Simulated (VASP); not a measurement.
# Si2P (P4/mmm) in VASP: further runs

Runs on Si2P. Level: PBE. Tasks: relaxation of cell and atoms.

Program: VASP 6.6.1. These are calculated values, not measurements. Logs are shortened: lines on timing, memory, paths and dates and some standing lists are left out, and cuts for length are marked.

## Step 1: The cell of the first run

It takes space group P4/mmm (No. 123, tetragonal). Conventional cell: a = 3.929 Å, b = 3.929 Å, c = 3.666 Å, α = 90.00°, β = 90.00°, γ = 90.00°. Within 3.7 Å of Si (site symmetry 4/mmm) lie 6 Si at 2.78 to 3.67 Å and 8 P at 3.33 Å. Si (site symmetry 4/mmm) has 2 P at 1.83 Å within 2.4 Å. Within 2.4 Å of P (site symmetry 4/mmm) lie 2 Si at 1.83 Å.

The cell was generated, and may not be a known phase.

## Step 2: Relaxation of cell and atoms, PBE

INCAR

```
SYSTEM = Si2P
PREC = Accurate ; ENCUT = 500
EDIFF = 1E-7 ; ISMEAR = 0
SIGMA = 0.2 ; LREAL = .FALSE.
LASPH = .TRUE. ; NELM = 120
ALGO = Normal ; ISIF = 3
LWAVE = .FALSE. ; LCHARG = .FALSE.
GGA = PE ; IBRION = 2
NSW = 36 ; EDIFFG = -0.08
GGA_COMPAT = .FALSE. ; NELMIN = 4
```

KPOINTS

```
Automatic mesh
0
G
  5 5 5
  0 0 0
```

POSCAR

```
Si2P
1.0
    3.9287466400      0.0000000000      0.0000000000
    0.0000000000      3.9287466400      0.0000000000
    0.0000000000      0.0000000000      3.6659855700
Si P
2 1
Direct
    0.0000000000      0.0000000000      0.0000000000
    0.5000000000      0.5000000000      0.0000000000
    0.5000000000      0.5000000000      0.5000000000
```

Potentials or basis: VASP PAW PBE potentials, release 64 (Si, P).

Launch:

```
cat potpaw_PBE.64/Si/POTCAR potpaw_PBE.64/P/POTCAR > POTCAR
mpirun -np 1 vasp_std > vasp.out
```

OUTCAR:

```text
SYSTEM = Si2P
   PREC = Accurate
   ENCUT = 500
   EDIFF = 1E-7
   ISMEAR = 0
   LREAL = .FALSE.
   LASPH = .TRUE.
   NELM = 120
   ISIF = 3
   GGA = PE
   IBRION = 2
   NSW = 36
   EDIFFG = -0.08
   NELMIN = 4

 ion  position               nearest neighbor table
   1  0.000  0.000  0.000-   2 2.78   2 2.78   2 2.78   2 2.78
   2  0.500  0.500  0.000-   3 1.83   3 1.83   1 2.78   1 2.78   1 2.78   1 2.78
   3  0.500  0.500  0.500-   2 1.83   2 1.83

  LATTYP: Found a simple tetragonal cell.
 ALAT       =     3.9287466400
 C/A-ratio  =     0.9331183469

  Lattice vectors:

 A1 = (   3.9287466400,   0.0000000000,   0.0000000000)
 A2 = (   0.0000000000,   3.9287466400,   0.0000000000)
 A3 = (   0.0000000000,   0.0000000000,   3.6659855700)

Analysis of symmetry for initial positions (statically):
=====================================================================
 Subroutine PRICEL returns:
 Original cell was already a primitive cell.

 Routine SETGRP: Setting up the symmetry group for a
 simple tetragonal supercell.

 Subroutine GETGRP returns: Found 16 space group operations
 (whereof 16 operations were pure point group operations)
 out of a pool of 16 trial point group operations.

The static configuration has the point symmetry D_4h.

Analysis of symmetry for dynamics (positions and initial velocities):
=====================================================================
 Subroutine PRICEL returns:
 Original cell was already a primitive cell.

 Routine SETGRP: Setting up the symmetry group for a
 simple tetragonal supercell.

 Subroutine GETGRP returns: Found 16 space group operations
 (whereof 16 operations were pure point group operations)
 out of a pool of 16 trial point group operations.

The dynamic configuration has the point symmetry D_4h.

 Subroutine INISYM returns: Found 16 space group operations
 (whereof 16 operations are pure point group operations),
 and found     1 'primitive' translations

----------------------------------------------------------------------------------------

                                     Primitive cell

  volume of cell :      56.5847

  direct lattice vectors                    reciprocal lattice vectors
     3.928746640  0.000000000  0.000000000     0.254534103  0.000000000  0.000000000
     0.000000000  3.928746640  0.000000000     0.000000000  0.254534103  0.000000000
     0.000000000  0.000000000  3.665985570     0.000000000  0.000000000  0.272777942

  length of vectors
     3.928746640  3.928746640  3.665985570     0.254534103  0.254534103  0.272777942

  position of ions in fractional coordinates (direct lattice)
     0.000000000  0.000000000  0.000000000
     0.500000000  0.500000000  0.000000000
     0.500000000  0.500000000  0.500000000

  ion indices of the primitive-cell ions
   primitive index   ion index
                 1           1
                 2           2
                 3           3

----------------------------------------------------------------------------------------

 KPOINTS: Automatic mesh

Automatic generation of k-mesh.
 Grid dimensions read from file:
 generate k-points for:    5    5    5

 Generating k-lattice:

  Cartesian coordinates                     Fractional coordinates (reciprocal lattice)
     0.050906821  0.000000000  0.000000000     0.200000000  0.000000000  0.000000000
     0.000000000  0.050906821  0.000000000     0.000000000  0.200000000  0.000000000
     0.000000000  0.000000000  0.054555588     0.000000000  0.000000000  0.200000000

  Length of vectors
     0.050906821  0.050906821  0.054555588

  Shift w.r.t. Gamma in fractional coordinates (k-lattice)
     0.000000000  0.000000000  0.000000000

 Subroutine IBZKPT returns following result:
 ===========================================

 Found     18 irreducible k-points:

 Following reciprocal coordinates:
            Coordinates               Weight
  0.000000  0.000000  0.000000      1.000000
  0.200000  0.000000  0.000000      4.000000
  0.400000  0.000000  0.000000      4.000000
  0.200000  0.200000  0.000000      4.000000
  0.400000  0.200000  0.000000      8.000000
  0.400000  0.400000  0.000000      4.000000
[... 10 lines left out ...]
  0.400000  0.200000  0.400000     16.000000
  0.400000  0.400000  0.400000      8.000000
   k-points           NKPTS =     18   k-points in BZ     NKDIM =     18   number of bands    NBANDS=     10
   number of dos      NEDOS =    301   number of ions     NIONS =      3
   total plane-waves  NPLWV =  25200
   dimension x,y,z NGX =    30 NGY =   30 NGZ =   28
   dimension x,y,z NGXF=    60 NGYF=   60 NGZF=   56
   ions per type =               2   1
   NGX,Y,Z   is equivalent  to a cutoff of  12.69, 12.69, 12.70 a.u.
   NGXF,Y,Z  is equivalent  to a cutoff of  25.39, 25.39, 25.40 a.u.
 SYSTEM =  Si2P
   PREC   = accura    normal or accurate (medium, high low for compatibility)
   ISTART =      0    job   : 0-new  1-cont  2-samecut
   ICHARG =      2    charge: 1-file 2-atom 10-const
   ISPIN  =      1    spin polarized calculation?
   LNONCOLLINEAR =      F non collinear calculations
   LSORBIT =      F    spin-orbit coupling
   LASPH  =      T    aspherical Exc in radial PAW
   ENCUT  =  500.0 eV  36.75 Ry    6.06 a.u.   7.16  7.16  6.68*2*pi/ulx,y,z
   NELM   =    120;   NELMIN=  4; NELMDL= -5     # of ELM steps
   EDIFF  = 0.1E-06   stopping-criterion for ELM
   LREAL  =      F    real-space projection
   EDIFFG = -.8E-01   stopping-criterion for IOM
   NSW    =     36    number of steps for IOM
   IBRION =      2    ionic relax: 0-MD 1-quasi-New 2-CG
   NFREE  =      1    steps in history (QN), initial steepest desc. (CG)
   ISIF   =      3    stress and relaxation
   ISYM   =      2    0-nonsym 1-usesym 2-fastsym
   POTIM  = 0.5000    time-step for ionic-motion
   TEBEG  =    0.0;   TEEND  =   0.0 temperature during run
   PSTRESS=    0.0 pullay stress
   NELECT =      13.0000    total number of electrons
   NUPDOWN=      -1.0000    fix difference up-down
   EMIN   =  10.00;   EMAX   =-10.00  energy-range for DOS
   EFERMI =   0.00;   METHOD = LEGACY
   ISMEAR =     0;   SIGMA  =   0.20  broadening in eV -4-tet -1-fermi 0-gaus
   EFERMI_NEDOS =   21; number of points for ismear=-14 and -15
   IALGO  =     38    algorithm
   IMIX   =      4    mixing-type and parameters
     AMIX     =   0.40;   BMIX     =  1.00
     AMIX_MAG =   1.60;   BMIX_MAG =  1.00
  volume/ion in A,a.u.               =      18.86       127.28
  Fermi-wavevector in a.u.,A,eV,Ry     =   1.002666  1.894764 13.678473  1.005339
  Thomas-Fermi vector in A             =   2.135168
   LORBIT       =      0    0 simple, 1 ext, 2 COOP (PROOUT), +10 PAW based schemes
   GGA     = PE    functional components
   LHFCALC =     F    Hartree Fock is set to
   AEXX    =    0.0000 exact exchange contribution
   IVDW    =     0    specifies the selected vdW correction
   LEPSILON=     F    determine dielectric tensor
   LRPA    =     F    only Hartree local field effects (RPA)
 conjugate gradient relaxation of ions
 non-spin polarized calculation
 Gauss-broadening in eV      SIGMA  =   0.20
  energy-cutoff  :      500.00
  volume of cell :       56.58
 maximum number of plane-waves:      1448
 NGX is ok and might be reduce to    30

--------------------------------------- Ionic step        1  -------------------------------------------

 number of electron      13.0000001 magnetization

 Free energy of the ion-electron system (eV)
  ---------------------------------------------------
  ext. energy  EPLUGINS =         0.00000000
  ---------------------------------------------------
  free energy    TOTEN  =       -10.61666809 eV

  energy without entropy =      -10.58251763  energy(sigma->0) =      -10.59959286

------------------------ aborting loop because EDIFF is reached ----------------------------------------

  FORCE on cell =-STRESS in cart. coord.  units (eV):
  Direction    XX          YY          ZZ          XY          YZ          ZX
  --------------------------------------------------------------------------------------
  -------------------------------------------------------------------------------------
  Total       -3.3396170     -3.3396170     35.0337582      0.0000000      0.0000000     -0.0000000
  in kB      -94.5602144    -94.5602144    991.9699454      0.0000000      0.0000000     -0.0000000
  external PRESSURE =     267.6165055 kB  Pullay stress =       0.0000000 kB
[... 24 lines left out ...]
--------------------------------------- Ionic step        2  -------------------------------------------

 number of electron      12.9999999 magnetization

 E-fermi :   3.1594     XC(G=0):  -8.6272

 val. band max:        3.1524929231   @ k =   0.4000   0.2000   0.4000
 cond. band min:       3.1852997402   @ k =   0.4000   0.2000   0.4000
 fundamental gap:      0.0328068171
 Fermi energy:         3.1593578310

 k-point     1 :       0.0000    0.0000    0.0000
  band No.  band energies     occupation
      1      -7.8457      2.00000
      2      -5.3839      2.00000
      3      -0.9905      2.00000
      4       1.7998      2.00000
      5       1.7998      2.00000
      6       2.0188      2.00000
      7       4.4533      0.00000
      8       4.4533      0.00000
      9       5.1664      0.00000
     10       6.4915      0.00000
[... 286 lines left out ...]
  FREE ENERGIE OF THE ION-ELECTRON SYSTEM (eV)
  ---------------------------------------------------
  free  energy   TOTEN  =       -13.7061094584 eV

  energy  without entropy=      -13.6814728854  energy(sigma->0) =      -13.69379117

 E-fermi :   5.8645     XC(G=0):  -9.7166

 val. band max:        5.8291837742   @ k =   0.4000   0.2000   0.0000
 cond. band min:       5.8986798648   @ k =   0.2000   0.0000   0.0000
 fundamental gap:      0.0694960906
 Fermi energy:         5.8645373874

 k-point     1 :       0.0000    0.0000    0.0000
  band No.  band energies     occupation
      1      -7.1740      2.00000
      2      -1.6106      2.00000
      3      -0.0019      2.00000
      4       3.3410      2.00000
      5       3.3410      2.00000
      6       4.5555      2.00000
      7       8.0464      0.00000
      8       8.0464      0.00000
      9       8.1496      0.00000
     10       8.2975      0.00000
[... 209 lines left out ...]
 k-point    18 :       0.4000    0.4000    0.4000
  band No.  band energies     occupation
      1      -4.4390      2.00000
      2      -2.5260      2.00000
      3      -0.8022      2.00000
      4       0.9886      2.00000
      5       2.2390      2.00000
      6       3.2505      2.00000
      7       3.5699      2.00000
      8       6.3981      0.00016
      9       7.5890      0.00000
     10      11.2068      0.00000

[... ionic steps 4 to 8 ...]

--------------------------------------- Ionic step        9  -------------------------------------------

 number of electron      13.0000000 magnetization

------------------------ aborting loop because EDIFF is reached ----------------------------------------
[... 69 lines left out ...]
--------------------------------------- Ionic step       11  -------------------------------------------

 number of electron      13.0000001 magnetization

 Free energy of the ion-electron system (eV)
  ---------------------------------------------------
  ext. energy  EPLUGINS =         0.00000000
  ---------------------------------------------------
  free energy    TOTEN  =       -14.15546078 eV

  energy without entropy =      -14.12435814  energy(sigma->0) =      -14.13990946

 E-fermi :   6.4911     XC(G=0): -10.0387

 val. band max:        6.4773777213   @ k =   0.0000   0.0000   0.2000
 cond. band min:       6.5282995786   @ k =   0.4000   0.0000   0.4000
 fundamental gap:      0.0509218573
 Fermi energy:         6.4910558358

 k-point     1 :       0.0000    0.0000    0.0000
  band No.  band energies     occupation
      1      -6.8285      2.00000
      2      -1.2985      2.00000
      3       0.4420      2.00000
      4       4.2828      2.00000
      5       4.2828      2.00000
      6       6.0698      1.99711
      7       8.8897      0.00000
      8       8.9348      0.00000
      9       8.9348      0.00000
     10       9.3394      0.00000
[... 249 lines left out ...]
  FREE ENERGIE OF THE ION-ELECTRON SYSTEM (eV)
  ---------------------------------------------------
  free  energy   TOTEN  =       -14.1554607762 eV

  energy  without entropy=      -14.1243581367  energy(sigma->0) =      -14.13990946

 reached required accuracy - stopping structural energy minimisation
```

Wall time 45 s (1 thread of Intel Xeon (Emerald Rapids), shared host); peak memory 0.16 GiB.

What came out:

- Free energy: -14.1555 eV
- Relaxed volume: 18.39 Å³/atom
- Relaxed cell: a = 3.470 Å, b = 3.470 Å, c = 4.582 Å, α = 90.00°, β = 90.00°, γ = 90.00°
- Space group after relaxing (to 0.1 Å): P4/mmm (No. 123)
- Energy gained by relaxing: 1179.6 meV/atom
- Ionic steps: 11
- Pressure after relaxing: -0.1 GPa
- Band gap on the k mesh: zero (an odd number of electrons rules out a gap without spin polarisation)

Step by step:
```tsv
step	energy change (eV)	largest force (eV/Å)	pressure (GPa)	volume (Å³)
1	0.0000	0.0000	26.76	56.58
2	-1.9434	0.0000	-11.72	79.22
3	-3.0894	0.0000	-8.09	67.65
4	-3.1039	0.0000	-7.42	67.10
5	-3.1080	0.0000	-6.45	66.41
6	-3.1086	0.0000	-6.72	66.59
7	-3.4295	0.0000	-3.75	59.63
8	-3.5116	0.0000	3.82	52.71
9	-3.5330	0.0000	0.29	55.17
10	-3.5339	0.0000	0.81	54.77
11	-3.5388	0.0000	-0.08	55.17
```

Final structure:
```
Si P
1.0
     3.47001    0.00000    0.00000
     0.00000    3.47001    0.00000
     0.00000    0.00000    4.58167
Si P
2 1
Cartesian
  0.0000 0.0000 0.0000
  1.7350 1.7350 4.5817
  1.7350 1.7350 2.2908
```

Caveat: a cell axis changed by over 15 % at a fixed basis, so the end point is rough; an odd number of electrons without spin polarisation forces a metal; a magnetic or distorted state may lie lower.

## Step 3: Relaxation of cell and atoms, PBE

INCAR

```
PREC = Accurate
ENCUT = 500
EDIFF = 1E-7
ISMEAR = 0
SIGMA = 0.2
LREAL = False
LASPH = True
NELM = 120
ALGO = Normal
ISIF = 3
LWAVE = False
LCHARG = False
GGA = PE
IBRION = 2
NSW = 36
EDIFFG = -0.08
GGA_COMPAT = False
NELMIN = 4
```

KPOINTS

```
Automatic mesh
0
Gamma
  5 5 2
```

POSCAR

```
Si2P
1.0
    3.0163994400      0.0000000000      0.0000000000
    0.0000000000      3.0163994400      0.0000000000
    0.0000000000      0.0000000000     10.7417606500
Si P
4 2
Direct
    0.0000000000      0.0000000000      0.8151770200
    0.0000000000      0.0000000000      0.1848229800
    0.0000000000      0.0000000000      0.5000000000
    0.5000000000      0.5000000000      0.0000000000
    0.5000000000      0.5000000000      0.3363732700
    0.5000000000      0.5000000000      0.6636267300
```

Potentials or basis: VASP PAW PBE potentials, release 64 (Si, P).

Launch:

```
cat potpaw_PBE.64/Si/POTCAR potpaw_PBE.64/P/POTCAR > POTCAR
mpirun -np 1 vasp_std > vasp.out
```

It took 2.6 min on 1 thread of Intel Xeon (Emerald Rapids), shared host; peak memory 0.21 GiB.

Results (log left out):

| Quantity | Value |
| --- | --- |
| Free energy | -29.3081 eV |
| Relaxed volume | 14.53 Å³/atom |
| Relaxed cell | a = 2.866 Å, b = 2.866 Å, c = 10.616 Å, α = 90.00°, β = 90.00°, γ = 90.00° |
| Space group after relaxing (to 0.1 Å) | P4/mmm (No. 123) |
| Energy gained by relaxing | 76.6 meV/atom |
| Ionic steps | 10 |
| Pressure after relaxing | -0.1 GPa |
| Largest force after relaxing | 0.017 eV/Å |

Forces in eV/Å, atoms in the order of the input:
```
Si   0.000  0.000  0.006
Si   0.000  0.000 -0.006
Si   0.000  0.000  0.000
Si   0.000  0.000  0.000
P    0.000  0.000 -0.017
P    0.000  0.000  0.017
```

Stress tensor (GPa, compression positive):
```
-0.31  0.00  0.00
 0.00 -0.31  0.00
 0.00  0.00  0.22
```

The path:
| step | energy change (eV) | largest force (eV/Å) | pressure (GPa) | volume (Å³) |
| --- | --- | --- | --- | --- |
| 1 | 0.0000 | 0.4024 | -7.39 | 97.74 |
| 2 | -0.3840 | 0.4632 | 0.14 | 87.42 |
| 3 | -0.3840 | 0.4633 | 0.12 | 87.44 |
| 4 | -0.4053 | 0.3503 | 0.18 | 87.25 |
| 5 | -0.4421 | 0.1966 | 0.35 | 86.67 |
| 6 | -0.4128 | 0.3843 | 1.33 | 85.52 |
| 7 | -0.4467 | 0.2081 | 0.63 | 86.34 |
| 8 | -0.4540 | 0.1470 | -0.61 | 87.60 |
| 9 | -0.4540 | 0.1501 | -0.53 | 87.51 |
| 10 | -0.4598 | 0.0174 | -0.13 | 87.19 |

Final structure:
```
Si P
1.0
     2.86590    0.00000    0.00000
     0.00000    2.86590    0.00000
     0.00000    0.00000   10.61588
Si P
4 2
Direct
  0.00000 0.00000 0.83032
  0.00000 0.00000 0.16968
  0.00000 0.00000 0.50000
  0.50000 0.50000 0.00000
  0.50000 0.50000 0.32655
  0.50000 0.50000 0.67345
```

Levels at points of the mesh, in eV from the Fermi level:
| k point | band 10 | band 11 | band 12 | band 13 | band 14 | band 15 |
| --- | --- | --- | --- | --- | --- | --- |
| (0.00, 0.00, 0.00) | 0.66 | 0.66 | 2.49 | 2.49 | 2.74 | 2.74 |
| (0.00, 0.00, 0.50) | 0.18 | 0.52 | 0.52 | 2.89 | 2.89 | 3.56 |

Caveat: the k points lie up to 0.44 Å⁻¹ apart in the final cell; the highest band isn't always empty, so the run may have too few bands.

The gap in the log of VASP goes by the Fermi energy; the results here count the filled bands.

A closer look at the VASP input:

The output of one of the VASP runs behind these results (Si2P, PBE, 5×5×2 mesh) holds a warning:

```
Your highest band is occupied at some k-points! Unless you are
performing a calculation for an insulator or semiconductor, without
unoccupied bands, you have included TOO FEW BANDS!! Please increase
the parameter NBANDS in file INCAR to ensure that the highest band
is unoccupied at all k-points. It is always recommended to include
a few unoccupied bands to accelerate the convergence of
molecular-dynamics runs (even for insulators or semiconductors),
since the presence of unoccupied bands improves wavefunction
prediction and helps to suppress 'band-crossings'.
```

With 17 bands the highest one wasn't always empty. A run without an empty band can't tell whether further states should be occupied, and if they should, its results are off.

So the calculation was run again with this line in the INCAR, and nothing else changed:

```
NBANDS = 24
```

The warning no longer appears.

|  | first run | second run |
| --- | --- | --- |
| energy per atom, σ → 0 (eV) | -4.8825 | -4.8997 |
| relaxed volume per atom (Å³) | 14.53 | 14.27 |
| relaxed length of the first cell vector (Å) | 2.866 | 2.853 |
| relaxed length of the third cell vector (Å) | 10.616 | 10.522 |

With the change the energy per atom falls by 0.0172 eV and the relaxed volume per atom shrinks by 0.26 Å³ (1.8 %). A relaxation stops anywhere within its force threshold, so in a soft cell part of that change may come from there. As far as this setting goes, the second run's values are the better ones. But the second run ends far from its input cell, whose plane waves it kept, so it should be relaxed again from there. The other settings and the input cell are as before, and weren't tested.

Both runs used VASP 6.6.1, the later one in a build with local bug fixes that don't change this comparison. The second took 87 s on one core of an Intel Xeon 6975P-C, on a shared host.
